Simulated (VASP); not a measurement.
Here is a VASP 6.6.1 calculation.

INCAR

```
SYSTEM = Ru
PREC = Accurate
ENCUT = 400
EDIFF = 1E-6
ISMEAR = -1
SIGMA = 0.5
LREAL = .FALSE.
LASPH = .TRUE.
NELM = 120
ALGO = Normal
ISIF = 2
LWAVE = .FALSE.
LCHARG = .FALSE.
GGA = PE
NBANDS = 118
GGA_COMPAT = .FALSE.
```

The input KPOINTS:

```
regular mesh
0
G
  4 4 2
  0 0 0
```

File POSCAR:

```
Ru
1.0
    5.4830553696      0.0000000560      0.0000000000
   -2.7415277333      4.7484652124      0.0000000000
    0.0000000000      0.0000000000      8.7086425000
Ru
15
Direct
    0.1676869099      0.3346450980      0.1254100001
    0.3309449254      0.1713889723      0.3780717594
    0.3309436840      0.1714020410      0.8727304565
    0.1699661030      0.8358002275      0.1254023594
    0.3309365594      0.6611632976      0.3780616818
    0.1707616696      0.8361775707      0.6254045131
    0.3309401660      0.6611647501      0.8727435219
    0.6665487762      0.3323553423      0.1254027981
    0.8411684902      0.1713742679      0.3780711088
    0.6661644391      0.3315484760      0.6254003844
    0.8411822641      0.1713879451      0.8727306854
    0.6665407970      0.8357870599      0.1254014498
    0.8343558004      0.6679900798      0.3766925599
    0.6661018840      0.8361288949      0.6254087223
    0.8343524057      0.6679741619      0.8741158753
```

Potentials or basis: VASP PAW PBE potentials, release 64 (Ru_pv).

Launch:

```sh
$ cat potpaw_PBE.64/Ru_pv/POTCAR > POTCAR
$ mpirun -np 1 vasp_std > vasp.out
```

Question: Estimate the pressure.

Answer: -6.4 GPa.

Question: Predict the band gap on the k mesh.

Answer: Zero (bands 105 and 106 overlap by 1.10 eV).

Forces on the atoms (eV/Å):
```
Ru   0.002 -0.001 -0.001
Ru   0.002 -0.001 -0.005
Ru   0.002 -0.001  0.005
Ru  -0.017 -0.011  0.000
Ru   0.000  0.004 -0.004
Ru  -0.014 -0.009 -0.001
Ru   0.000  0.002  0.004
Ru   0.001  0.021  0.000
Ru  -0.003  0.000 -0.003
Ru   0.000  0.021  0.000
Ru  -0.003  0.000  0.003
Ru   0.019 -0.012  0.000
Ru  -0.001 -0.001  0.014
Ru   0.014 -0.012  0.000
Ru  -0.001  0.000 -0.013
```

Caveat: the k points lie up to 0.36 Å⁻¹ apart, too coarse for converged energies and pressures of a metal; so wide a smearing shifts energies and pressures.

The PBE single point behind this (15 atoms in its input) needed 47 min of wall time on one MPI rank of Intel Xeon 8259CL. The host was shared, so the time is rough.

Refining the calculation:

There is a warning in the output of the VASP run above:

```
Your highest band is occupied at some k-points! Unless you are
performing a calculation for an insulator or semiconductor, without
unoccupied bands, you have included TOO FEW BANDS!! Please increase
the parameter NBANDS in file INCAR to ensure that the highest band
is unoccupied at all k-points. It is always recommended to include
a few unoccupied bands to accelerate the convergence of
molecular-dynamics runs (even for insulators or semiconductors),
since the presence of unoccupied bands improves wavefunction
prediction and helps to suppress 'band-crossings'.
```

With 118 bands the highest one wasn't always empty. A run without an empty band can't tell whether further states should be occupied, and if they should, its results are off.

So the calculation was run again with this line in the INCAR, all else as before:

```
NBANDS = 166
```

The warning no longer appears.

|  | first run | second run |
| --- | --- | --- |
| energy per atom, σ → 0 (eV) | -9.0167 | -8.9927 |
| pressure (GPa) | -6.43 | -5.29 |
| largest force on an atom (eV/Å) | 0.023 | 0.003 |

With the change the energy per atom rises by 0.0240 eV and the pressure rises by 1.14 GPa. As far as this setting goes, the second run's values are the better ones. The other settings and the input cell are as before, and weren't tested.

Both runs used VASP 6.6.1, the later one in a build with local bug fixes that don't change this comparison. The second took 9.5 min on one core of an Intel Xeon 6975P-C, on a shared host.
